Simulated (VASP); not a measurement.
Wanted: the native input for a VASP 6.6.1 run.

```yaml
Task: single point
Functional: LDA
Potentials_or_basis: VASP PAW LDA potentials, release 64 (Mg_sv, O)
Cutoff: 600 eV
k_mesh: 10 × 10 × 10
Occupations: gaussian, width 0.01 eV
Spin: no spin polarisation
Dipole_correction: no
Further_INCAR_settings: ALGO = Normal; EDIFF = 1e-06; NBANDS = 15
```

The structure of MgO lies in POSCAR:

```
MgO
1.0
    0.0000000000      2.0757469746      2.0757469746
    2.0757469746      0.0000000000      2.0757469746
    2.0757469746      2.0757469746      0.0000000000
Mg O
1 1
Direct
    0.0000000000      0.0000000000      0.0000000000
    0.5000000000      0.5000000000      0.5000000000
```

The input as run:

INCAR

```
SYSTEM = MgO
PREC = Accurate
ENCUT = 600
EDIFF = 1E-6
ISMEAR = 0
SIGMA = 0.01
LREAL = .FALSE.
LASPH = .TRUE.
NELM = 120
ALGO = Normal
ISIF = 2
LWAVE = .FALSE.
LCHARG = .FALSE.
NBANDS = 15
GGA_COMPAT = .FALSE.
```

KPOINTS

```
regular mesh
0
G
  10 10 10
  0 0 0
```

Potentials or basis: VASP PAW LDA potentials, release 64 (Mg_sv, O).

The run is started by

```console
$ cat potpaw_LDA.64/Mg_sv/POTCAR potpaw_LDA.64/O/POTCAR > POTCAR
$ mpirun -np 1 vasp_std > vasp.out
```

Results of the run:

```json
{"Pressure": "1.4 GPa", "Band gap on the k mesh": "5.11 eV, direct"}
```

Caveat: the cutoff is under 1.25 times the usual one of these potentials, so pressure, stress and relaxed cells hold a basis-set (Pulay) error.

It took 15 s on 1 thread of AMD EPYC 7R13 Processor (Zen 3), with other jobs on the host, peak memory 0.1 GiB.

A second look at the settings:

A setting needs another look in the VASP run above. ENCUT = 600 eV leaves little margin over the default cutoff (ENMAX) of the Mg_sv potential. An incomplete basis shows most in the stress, where it acts as a false pressure (Pulay stress), and so also in a relaxed cell. The usual choice for stresses is about 1.3 times the largest ENMAX.

The run was repeated with this line in the INCAR, and nothing else changed:

```
ENCUT = 650
```

|  | first run | second run |
| --- | --- | --- |
| pressure (GPa) | 1.37 | 0.99 |
| gap on the k mesh (eV) | 5.11 | 5.11 |

With the change the pressure falls by 0.38 GPa. As far as this setting goes, the second run's values are the better ones. The other settings and the input cell are as before, and weren't tested.

Both runs used VASP 6.6.1, the later one in a build with local bug fixes that don't change this comparison. The second took 6.7 s on one core of an Intel Xeon 6975P-C, on a shared host.
